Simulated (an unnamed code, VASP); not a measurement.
# Cross-check of SnTeSe between VASP and the unnamed code, part 2 of 2

Wanted: the spread between two codes on one cell, functional and k mesh. The cell is taken from a series of runs on this material, whose earlier steps may have relaxed, scaled, displaced or heated it; both programs get it as it stands.

VASP 6.6.1 and the unnamed code.

So far: The structure; the unnamed code: zone-centre phonons, PBE.

### Step 3. VASP: zone-centre phonons, PBE

Level of this step: PBE; plane waves and PAW (Sn_d, Se, Te) (VASP).

The same cell, functional, mesh and smearing now go to VASP, with its own data sets.

Lines of VASP's logs that name or quote its potential files are left out.

Input file INCAR:

```
SYSTEM = SnTeSe
PREC = Accurate
ENCUT = 500
EDIFF = 1E-08
NELM = 120
ISMEAR = 1
SIGMA = 0.2
LREAL = .FALSE.
ALGO = Normal
GGA = PE
NBANDS = 19
LORBIT = 11
LWAVE = .FALSE.
LCHARG = .FALSE.
ISIF = 2
LDIPOL = .TRUE.
IDIPOL = 3
DIPOL = 0.5 0.5 0.332
LVHAR = .TRUE.
IBRION = 8
LASPH = .TRUE.
GGA_COMPAT = .FALSE.
NELMDL = -8
KPAR = 2
```

Input file POSCAR:

```
SnTeSe
1.0
    4.0325384015      0.0000000000      0.0000000000
   -2.0162692007      3.4577036608      0.0000000000
    0.0000000000      0.0000000000     30.0000000000
Sn Se Te
1 1 1
Direct
    0.0005977389      0.0011954777      0.3352226253
    0.3338900441      0.6677800881      0.3871058323
    0.6655122172      0.3310244342      0.2743382089
```

Input file KPOINTS:

```
Automatic mesh
0
Gamma
12 12 1
0 0 0
```

Potentials, in the order of the species: Sn_d, Se and Te (PBE family, release 64).

On the command line:

```console
$ mpirun -np 2 vasp_std
```

Numbers of over 12 decimals in the logs are rounded to 6 here.

Output:

```text
[banner, memory and clock lines left out]
running    2 mpi-ranks, on    1 nodes
 distrk:  each k-point on    1 cores,    2 groups
 distr:  one band on    1 cores,    1 groups

 POSCAR found type information on POSCAR SnSeTe
 POSCAR found :  3 types and       3 ions
 LDA part: xc-table for (Slater+PW92), standard interpolation
 POSCAR, INCAR and KPOINTS ok, starting setup
 FFT: planning ... GRIDC
 FFT: planning ... GRID_SOFT
 FFT: planning ... GRID
 WAVECAR not read
 entering main loop
       N       E                     dE             d eps       ncg     rms          rms(c)
DAV:   1     0.163513998026E+03    0.16351E+03   -0.99990E+03  1978   0.969E+02
DAV:   2     0.724324500268E+01   -0.15627E+03   -0.15316E+03  2150   0.209E+02
DAV:   3    -0.106362654397E+02   -0.17880E+02   -0.17766E+02  2116   0.809E+01
[... 7 lines left out ...]
DAV:  11    -0.110109115049E+02    0.12483E-01   -0.14217E-01  1934   0.174E+00    0.332E-01
DAV:  12    -0.110097262924E+02    0.11852E-02   -0.76979E-03  1936   0.687E-01    0.216E-01
DAV:  13    -0.110097730351E+02   -0.46743E-04   -0.28396E-03  2022   0.234E-01    0.958E-02
DAV:  14    -0.110097301072E+02    0.42928E-04   -0.11178E-03  2116   0.159E-01    0.383E-02
[...]
DAV:  24    -0.110099500517E+02   -0.19862E-05   -0.27555E-08  1848   0.609E-04    0.482E-04
DAV:  25    -0.110099512172E+02   -0.11655E-05   -0.21829E-08  1778   0.557E-04    0.274E-04
DAV:  26    -0.110099517374E+02   -0.52020E-06   -0.22239E-09  1779   0.233E-04    0.103E-04
DAV:  27    -0.110099520901E+02   -0.35268E-06   -0.14238E-09  1591   0.159E-04    0.127E-04
DAV:  28    -0.110099522973E+02   -0.20721E-06   -0.91651E-10  1744   0.135E-04    0.921E-05
DAV:  29    -0.110099523480E+02   -0.50694E-07    0.87616E-10  1830   0.902E-05    0.455E-05
DAV:  30    -0.110099523680E+02   -0.20056E-07    0.12027E-09  1639   0.443E-05    0.257E-05
DAV:  31    -0.110099523721E+02   -0.40295E-08    0.12914E-09  1370   0.184E-05
   1 F= -.11009952E+02 E0= -.11009530E+02  d E =-.126773E-02
 Linear response reoptimize wavefunctions to high precision
DAV:   1    -0.110099523763E+02   -0.42101E-08    0.12752E-09  1574   0.228E-05
DAV:   2    -0.110099523763E+02    0.16371E-10    0.12877E-09  1344   0.744E-06
DAV:   3    -0.110099523762E+02    0.18190E-10    0.12925E-09  1147   0.344E-06
 Linear response DOF=           9
 Linear response progress:
  Degree of freedom:   1/  9
       N       E                     dE             d eps       ncg     rms          rms(c)
RMM:   1    -0.210005294571E+00   -0.21001E+00    0.61760E-01  3326   0.125E+01
RMM:   2    -0.215483966233E+00   -0.54787E-02   -0.14418E-02  5101   0.866E-01    0.781E-02
RMM:   3    -0.215391033667E+00    0.92933E-04   -0.12177E-03  5546   0.241E-01    0.410E-02
RMM:   4    -0.215173806886E+00    0.21723E-03   -0.12341E-04  5724   0.779E-02    0.199E-02
RMM:   5    -0.215057552446E+00    0.11625E-03   -0.20870E-05  5542   0.326E-02    0.515E-03
RMM:   6    -0.215057765758E+00   -0.21331E-06   -0.27933E-06  6255   0.124E-02    0.270E-03
RMM:   7    -0.215066091259E+00   -0.83255E-05   -0.38025E-07  6021   0.485E-03    0.251E-04
RMM:   8    -0.215065988973E+00    0.10229E-06    0.47328E-08  6321   0.198E-03    0.248E-04
RMM:   9    -0.215067385036E+00   -0.13961E-05    0.88863E-09  6097   0.876E-04    0.295E-05
RMM:  10    -0.215067533428E+00   -0.14839E-06    0.23383E-08  6501   0.402E-04    0.266E-05
RMM:  11    -0.215067486798E+00    0.46630E-07    0.42374E-10  6320   0.196E-04    0.115E-05
RMM:  12    -0.215067445537E+00    0.41261E-07    0.13103E-08  6317   0.102E-04    0.495E-06
[...]
RMM:   8    -0.802444392657E-01   -0.11608E-05    0.15669E-07  5979   0.453E-04    0.114E-04
RMM:   9    -0.802446840393E-01   -0.24477E-06    0.16838E-07  5926   0.166E-04    0.408E-05
RMM:  10    -0.802445437861E-01    0.14025E-06    0.11451E-07  5750   0.866E-05    0.891E-06
RMM:  11    -0.802445692191E-01   -0.25433E-07    0.26890E-08  6451   0.286E-05    0.631E-06
RMM:  12    -0.802446014489E-01   -0.32230E-07    0.13284E-08  5595   0.111E-05    0.244E-06
RMM:  13    -0.802446085007E-01   -0.70517E-08    0.10880E-08  5780   0.385E-06    0.830E-07
 first order change of Fermi-energy  -0.25814E-03
 force on displaced ion       2 direction 1 :  -2.133  -0.003   0.000
 Linear response progress:
  Degree of freedom:   5/  9
       N       E                     dE             d eps       ncg     rms          rms(c)
RMM:   1    -0.801918060538E-01   -0.80192E-01    0.84144E-02  3737   0.136E+00
RMM:   2    -0.796175751700E-01    0.57423E-03   -0.26508E-03  2776   0.263E-01    0.839E-02
RMM:   3    -0.798064604369E-01   -0.18889E-03   -0.18232E-04  3115   0.763E-02    0.441E-02
[...]
RMM:   8    -0.103865629949E+00   -0.57654E-05   -0.73853E-07  3332   0.332E-03    0.179E-03
RMM:   9    -0.103918754059E+00   -0.53124E-04   -0.18771E-06  3132   0.386E-03    0.114E-03
RMM:  10    -0.103932312233E+00   -0.13558E-04   -0.62874E-07  3068   0.176E-03    0.502E-04
RMM:  11    -0.103946689205E+00   -0.14377E-04   -0.84062E-07  2976   0.194E-03    0.341E-04
RMM:  12    -0.103946191353E+00    0.49785E-06   -0.23959E-07  3449   0.674E-04    0.191E-04
RMM:  13    -0.103946690940E+00   -0.49959E-06   -0.17962E-07  3091   0.913E-04    0.992E-05
RMM:  14    -0.103945873681E+00    0.81726E-06   -0.50853E-07  3489   0.232E-04    0.713E-05
[...]
RMM:  18    -0.103943284871E+00    0.90427E-07   -0.39455E-08  3339   0.371E-05    0.763E-06
RMM:  19    -0.103943266198E+00    0.18673E-07    0.11079E-08  3275   0.196E-05    0.301E-06
RMM:  20    -0.103943337124E+00   -0.70926E-07    0.15131E-08  3155   0.962E-06    0.149E-06
RMM:  21    -0.103943432035E+00   -0.94911E-07   -0.11045E-08  2997   0.756E-06    0.171E-06
RMM:  22    -0.103943531622E+00   -0.99587E-07    0.15224E-09  3088   0.487E-06    0.758E-07
RMM:  23    -0.103943574186E+00   -0.42564E-07    0.42302E-10  2815   0.311E-06    0.903E-07
RMM:  24    -0.103943584827E+00   -0.10641E-07    0.16890E-09  2371   0.245E-06    0.330E-07
RMM:  25    -0.103943589219E+00   -0.43926E-08    0.10131E-10  1957   0.188E-06    0.654E-08
 first order change of Fermi-energy  -0.54265E+00
 force on displaced ion       2 direction 3 :  -0.000  -0.084  -8.354
 Linear response progress:
  Degree of freedom:   7/  9
       N       E                     dE             d eps       ncg     rms          rms(c)
RMM:   1    -0.439272245754E-01   -0.43927E-01    0.31513E-02  6328   0.889E-01
RMM:   2    -0.436646987576E-01    0.26253E-03   -0.20673E-03  4972   0.235E-01    0.601E-02
RMM:   3    -0.437843777207E-01   -0.11968E-03   -0.14415E-04  5483   0.698E-02    0.416E-02
RMM:   4    -0.439009024680E-01   -0.11652E-03   -0.17402E-05  5604   0.267E-02    0.147E-02
RMM:   5    -0.439629989605E-01   -0.62096E-04   -0.25163E-06  5640   0.109E-02    0.284E-03
RMM:   6    -0.439644026335E-01   -0.14037E-05   -0.39536E-07  5653   0.385E-03    0.475E-04
RMM:   7    -0.439656939963E-01   -0.12914E-05   -0.24518E-07  5859   0.105E-03    0.224E-04
RMM:   8    -0.439663270723E-01   -0.63308E-06   -0.42476E-08  5750   0.372E-04    0.574E-05
RMM:   9    -0.439664020363E-01   -0.74964E-07    0.16106E-07  6228   0.122E-04    0.327E-05
RMM:  10    -0.439663939412E-01    0.80951E-08    0.23036E-08  5816   0.444E-05    0.126E-05
 first order change of Fermi-energy  -0.21977E-04
 force on displaced ion       3 direction 1 :  -1.881   0.001  -0.000
 Linear response progress:
  Degree of freedom:   8/  9
       N       E                     dE             d eps       ncg     rms          rms(c)
RMM:   1    -0.436809903296E-01   -0.43681E-01    0.31279E-02  3677   0.883E-01
RMM:   2    -0.434594139742E-01    0.22158E-03   -0.19922E-03  2918   0.232E-01    0.602E-02
RMM:   3    -0.435769146601E-01   -0.11750E-03   -0.13286E-04  3187   0.683E-02    0.402E-02
RMM:   4    -0.437045763286E-01   -0.12766E-03   -0.19040E-05  3223   0.279E-02    0.122E-02
RMM:   5    -0.437546754906E-01   -0.50099E-04   -0.20201E-06  3379   0.100E-02    0.299E-03
RMM:   6    -0.437550443261E-01   -0.36884E-06   -0.32750E-07  3277   0.329E-03    0.111E-03
RMM:   7    -0.437560962410E-01   -0.10519E-05   -0.33605E-08  3312   0.133E-03    0.341E-04
RMM:   8    -0.437572496609E-01   -0.11534E-05   -0.36752E-08  3258   0.465E-04    0.129E-04
RMM:   9    -0.437576436601E-01   -0.39400E-06    0.15092E-09  3292   0.213E-04    0.257E-05
RMM:  10    -0.437576294794E-01    0.14181E-07    0.12136E-07  3487   0.714E-05    0.102E-05
RMM:  11    -0.437576435054E-01   -0.14026E-07   -0.47317E-08  3415   0.286E-05    0.446E-06
RMM:  12    -0.437576697850E-01   -0.26280E-07   -0.50547E-09  3550   0.110E-05    0.242E-06
RMM:  13    -0.437576750773E-01   -0.52922E-08    0.95348E-09  3191   0.549E-06    0.110E-06
 first order change of Fermi-energy  -0.48394E-01
 force on displaced ion       3 direction 2 :  -0.000  -1.757   0.021
 Linear response progress:
  Degree of freedom:   9/  9
       N       E                     dE             d eps       ncg     rms          rms(c)
RMM:   1    -0.806540388657E-01   -0.80654E-01    0.41272E-02  3685   0.136E+00
RMM:   2    -0.710506969449E-01    0.96033E-02   -0.81124E-03  3288   0.426E-01    0.190E-01
RMM:   3    -0.703997885878E-01    0.65091E-03   -0.54420E-03  3225   0.275E-01    0.159E-01
[... 8 lines left out ...]
RMM:  12    -0.689058804046E-01   -0.74711E-06   -0.85447E-08  3419   0.660E-04    0.211E-04
RMM:  13    -0.689062030506E-01   -0.32265E-06   -0.42431E-08  3081   0.880E-04    0.847E-05
RMM:  14    -0.689055006435E-01    0.70241E-06   -0.65017E-08  3481   0.319E-04    0.603E-05
[...]
RMM:  18    -0.689029355168E-01    0.92914E-07   -0.27778E-08  3334   0.370E-05    0.671E-06
RMM:  19    -0.689028200323E-01    0.11548E-06    0.68298E-09  3274   0.270E-05    0.255E-06
RMM:  20    -0.689028641550E-01   -0.44123E-07   -0.87727E-10  3441   0.756E-06    0.141E-06
RMM:  21    -0.689029435958E-01   -0.79441E-07    0.35855E-09  2904   0.877E-06    0.124E-06
RMM:  22    -0.689029853432E-01   -0.41747E-07   -0.32601E-09  2997   0.348E-06    0.979E-07
RMM:  23    -0.689030721397E-01   -0.86797E-07    0.22494E-09  2985   0.398E-06    0.380E-07
RMM:  24    -0.689030867560E-01   -0.14616E-07    0.50889E-09  2040   0.166E-06    0.210E-07
RMM:  25    -0.689030985825E-01   -0.11826E-07    0.53663E-10  2231   0.180E-06    0.979E-08
 first order change of Fermi-energy  -0.12627E+01
 force on displaced ion       3 direction 3 :   0.000   0.023  -6.128
 Linear response finished
```

Parts of OUTCAR (step 3):

```text
ion  position               nearest neighbor table
   1  0.001  0.001  0.335-   2 2.78   2 2.80   2 2.80   3 2.95   3 2.95   3 2.95
   2  0.334  0.668  0.387-   1 2.78   1 2.80   1 2.80
   3  0.666  0.331  0.274-   1 2.95   1 2.95   1 2.95

  LATTYP: Found a base centered orthorhombic cell.
 ALAT       =     4.0325384015
 B/A-ratio  =     1.7149017897
 C/A-ratio  =     7.4394827806

 Subroutine GETGRP returns: Found  2 space group operations
 (whereof  2 operations were pure point group operations)

The static configuration has the point symmetry C_1h.

 Found     43 irreducible k-points:

   k-points           NKPTS =     43   k-points in BZ     NKDIM =     43   number of bands    NBANDS=     19

   dimension x,y,z NGX =    30 NGY =   30 NGZ =  224
   dimension x,y,z NGXF=    60 NGYF=   60 NGZF=  448

   ENCUT  =  500.0 eV  36.75 Ry    6.06 a.u.   7.35  7.30 54.70*2*pi/ulx,y,z

   NELECT =      26.0000    total number of electrons

 k-points in reciprocal lattice and weights: Automatic mesh
   0.00000000  0.00000000  0.00000000       0.007
   0.08333333  0.00000000  0.00000000       0.028
   0.16666667  0.00000000  0.00000000       0.028
   0.25000000  0.00000000  0.00000000       0.028
   0.33333333  0.00000000  0.00000000       0.028
   0.41666667  0.00000000  0.00000000       0.028
   0.50000000  0.00000000  0.00000000       0.014
   0.00000000  0.08333333  0.00000000       0.014
   0.08333333  0.08333333  0.00000000       0.028
[...]
0.16666667  0.41666667  0.00000000       0.014
   0.00000000  0.50000000  0.00000000       0.007

 dipolmoment           0.000000      0.000000      0.028578 electrons x Angstroem

 average (electrostatic) potential at core
       1-110.3267       2 -61.1227       3 -97.0073

  Total       -0.3048669     -0.1596992      0.0288115     -0.0000000      0.0008152      0.0000000
  in kB       -1.1677054     -0.6116821      0.1103542     -0.0000000      0.0031222      0.0000000
  external PRESSURE =      -0.5563444 kB  Pullay stress =       0.0000000 kB

  energy-cutoff  :      500.00
  volume of cell :      418.30
      direct lattice vectors                 reciprocal lattice vectors
     4.032538402  0.000000000  0.000000000     0.247982759  0.144604642  0.000000000
    -2.016269201  3.457703661  0.000000000     0.000000000  0.289209284  0.000000000
     0.000000000  0.000000000 30.000000000     0.000000000  0.000000000  0.033333333

 POSITION                                       TOTAL-FORCE (eV/Angst)
 -----------------------------------------------------------------------------------
      0.00000      0.00413     10.05668         0.000000      0.000376     -0.003874
      0.00000      2.30899     11.61317         0.000000      0.000058      0.014015
      2.01627      1.14458      8.23015        -0.000000     -0.000434     -0.010140
 -----------------------------------------------------------------------------------
    total drift:                               -0.000000      0.000352     -0.000565

 Eigenvectors and eigenvalues of the dynamical matrix
 ----------------------------------------------------

   1 f  =    6.028747 THz    37.879733 2PiTHz  201.097347 cm-1    24.932882 meV
             X         Y         Z           dx          dy          dz
      0.000000  0.004134 10.056679     0.000000    0.010161    0.556381
      0.000000  2.308986 11.613175    -0.000000   -0.013930   -0.810327
      2.016269  1.144584  8.230146     0.000000    0.001302   -0.183062

   2 f  =    3.798129 THz    23.864347 2PiTHz  126.691938 cm-1    15.707791 meV
             X         Y         Z           dx          dy          dz
      0.000000  0.004134 10.056679     0.000000    0.006424   -0.295309
      0.000000  2.308986 11.613175    -0.000000   -0.000642   -0.398803
      2.016269  1.144584  8.230146    -0.000000   -0.005303    0.868147

   3 f  =    3.432059 THz    21.564265 2PiTHz  114.481179 cm-1    14.193851 meV
             X         Y         Z           dx          dy          dz
      0.000000  0.004134 10.056679     0.000000    0.721443   -0.003158
      0.000000  2.308986 11.613175    -0.000000   -0.669386    0.018035
      2.016269  1.144584  8.230146    -0.000000   -0.176373    0.000299

   4 f  =    3.341336 THz    20.994234 2PiTHz  111.454978 cm-1    13.818650 meV
             X         Y         Z           dx          dy          dz
      0.000000  0.004134 10.056679     0.730478   -0.000000    0.000000
      0.000000  2.308986 11.613175    -0.653710    0.000000   -0.000000
      2.016269  1.144584  8.230146    -0.197648    0.000000   -0.000000

   5 f  =    2.352005 THz    14.778081 2PiTHz   78.454432 cm-1     9.727105 meV
             X         Y         Z           dx          dy          dz
      0.000000  0.004134 10.056679     0.310331    0.000000    0.000000
      0.000000  2.308986 11.613175     0.575534    0.000000   -0.000000
      2.016269  1.144584  8.230146    -0.756607   -0.000000   -0.000000

   6 f  =    2.273731 THz    14.286274 2PiTHz   75.843506 cm-1     9.403392 meV
             X         Y         Z           dx          dy          dz
      0.000000  0.004134 10.056679    -0.000000    0.330817    0.001225
      0.000000  2.308986 11.613175    -0.000000    0.557109   -0.003982
      2.016269  1.144584  8.230146     0.000000   -0.761648   -0.008101

   7 f/i=    0.016456 THz     0.103396 2PiTHz    0.548913 cm-1     0.068057 meV
             X         Y         Z           dx          dy          dz
      0.000000  0.004134 10.056679    -0.000000    0.608219    0.000146
      0.000000  2.308986 11.613175    -0.000000    0.491244    0.000314
      2.016269  1.144584  8.230146    -0.000000    0.623498   -0.000135

   8 f/i=    0.016703 THz     0.104949 2PiTHz    0.557156 cm-1     0.069078 meV
             X         Y         Z           dx          dy          dz
      0.000000  0.004134 10.056679     0.608355    0.000000    0.000000
      0.000000  2.308986 11.613175     0.491349    0.000000    0.000000
      2.016269  1.144584  8.230146     0.623282    0.000000   -0.000000

   9 f/i=    1.288768 THz     8.097565 2PiTHz   42.988659 cm-1     5.329912 meV
             X         Y         Z           dx          dy          dz
      0.000000  0.004134 10.056679     0.000000    0.002539   -0.776674
      0.000000  2.308986 11.613175    -0.000000   -0.006043   -0.428934
      2.016269  1.144584  8.230146     0.000000    0.002582   -0.461242

 ELASTIC MODULI CONTR FROM IONIC RELAXATION (kBar)
 Direction    XX          YY          ZZ          XY          YZ          ZX
 --------------------------------------------------------------------------------
 XX         -49.1263    -31.6182    -68.8458     -0.0000      9.7956      0.0000
 YY         -31.6182    -52.6806    -70.1180     -0.0000     -9.6497     -0.0000
 ZZ         -68.8458    -70.1180   -144.2530     -0.0000      0.6817      0.0000
 XY          -0.0000     -0.0000     -0.0000     -4.3922     -0.0000      2.9498
 YZ           9.7956     -9.6497      0.6817     -0.0000    -20.4003     -0.0000
 ZX           0.0000     -0.0000      0.0000      2.9498     -0.0000    -64.4230
 --------------------------------------------------------------------------------

 vacuum level on the upper side and lower side of the slab         2.380         2.009
```

Energies printed during the response cycles are not total energies of the cell.

### Step 4. Comparison

Known differences besides the potentials themselves: the unnamed code cuts the interaction across the vacuum, VASP repeats the sheet with a dipole correction (LDIPOL); the data sets hold 46 valence electrons in the unnamed code (on its PAW soft_1 files) and 26 in VASP; the cutoff is 420 eV in the unnamed code and 500 eV in VASP. Total energies have different zeros and are not compared.

Compared:

```
                              quantity  unnamed  VASP  difference
frequency 1 of the sorted lists (cm⁻¹)     0.0  -43.0       +43.0
```

That frequency is where the two lists differ most. Here are all the zone-centre modes by rising frequency (cm⁻¹; imaginary ones negative). Three are rigid translations and should lie at zero:

```
program                                                      modes
 unnamed     0.0, 0.0, 0.0, 75.8, 78.4, 111.8, 114.9, 130.5, 206.0
   VASP  -43.0, -0.6, -0.5, 75.8, 78.5, 111.5, 114.5, 126.7, 201.1
```

Not compared: the zone-centre modes one by one (VASP has an acoustic mode far from zero). Where the cell holds vacuum, a pressure given here is an average over it and none of the material.

### Step 5. Summary of results

```yaml
difference_in_frequency_1_of_the_sorted_lists_zone_centre_phonons_pbe: 43 cm⁻¹
```

**Reading.** The difference in frequency 1 of the sorted lists is 43 cm⁻¹ (zone-centre phonons, PBE). The data sets hold unlike numbers of valence electrons (46 in the unnamed code and 26 in VASP), so part of the differences may come from the potentials. What causes the difference of the zone-centre phonons, PBE pair stays open here. How closely two codes agree says nothing of how well the functional describes the real material.

### A fault in the set-up: the dipole correction in a response run

The input of VASP's phonon run in step 3 combines linear response (IBRION = 8) with the dipole correction (LDIPOL). VASP doesn't warn of that, but in this version the combination can spoil the modes that move atoms along the normal. The modes show it: a free slab can be moved in any direction at no cost, so three of them must be zero, yet only two lie within 10 cm⁻¹ of zero.

The rerun leaves the dipole correction out. Changes to INCAR:

```diff
-LDIPOL = .TRUE.
-IDIPOL = 3
-DIPOL = 0.5 0.5 0.332
-LVHAR = .TRUE.
-KPAR = 2
+KPAR = 16
```

KPAR shares the k points among the ranks. Before and after:

| run | LDIPOL |
| --- | --- |
| first run | on |
| rerun | off |
| finite displacements | on |

The modes in cm⁻¹, with imaginary ones negative and each column sorted, so that a row need not be the same vibration throughout:

| no. | first run | rerun | finite displacements | unnamed code, unchanged |
| --- | --- | --- | --- | --- |
| 1 | -43.0 | -0.6 | -0.4 | 0.0 |
| 2 | -0.6 | -0.5 | -0.3 | 0.0 |
| 3 | -0.5 | 0.0 | -0.1 | 0.0 |
| 4 | 75.8 | 75.9 | 75.9 | 75.8 |
| 5 | 78.5 | 78.5 | 78.4 | 78.4 |
| 6 | 111.5 | 111.4 | 111.5 | 111.8 |
| 7 | 114.5 | 114.4 | 114.7 | 114.9 |
| 8 | 126.7 | 130.9 | 130.9 | 130.5 |
| 9 | 201.1 | 206.4 | 206.7 | 206.0 |

Finite displacements (IBRION = 6) are an independent check, and do work with the dipole correction. Row by row, the rerun and that check differ by at most 0.3 cm⁻¹. The first run was on 2 MPI ranks of Intel Xeon Platinum 8488C (Sapphire Rapids), shared host. The new runs used another build of VASP 6.6.1, on 16 MPI ranks of AMD EPYC (Zen 3) in a virtual machine, shared host.

Row by row, the first run and the rerun differ most at no. 1 (-43.0 against -0.6 cm⁻¹) and no. 9 (201.1 against 206.4 cm⁻¹). Row by row, the rerun and the unnamed code differ by at most 0.6 cm⁻¹. These values supersede the first ones. Other numbers and conclusions above still rest on the first settings, and may be off too.

[Lines on the potential files, build, host, timing and source positions are cut from VASP's logs without a mark.]

[Logs are printed without paths, hosts, clocks, repeated set-up lines and the standing remarks that a program may print on its own settings, such as how far it seeks lower states.]

[Hosts, paths, dates, database ids (printed as entryN), source tags and the programs' standing remarks are cut or masked in the printed files.]

[VASP runs that did not converge can be left out without a line of their own.]
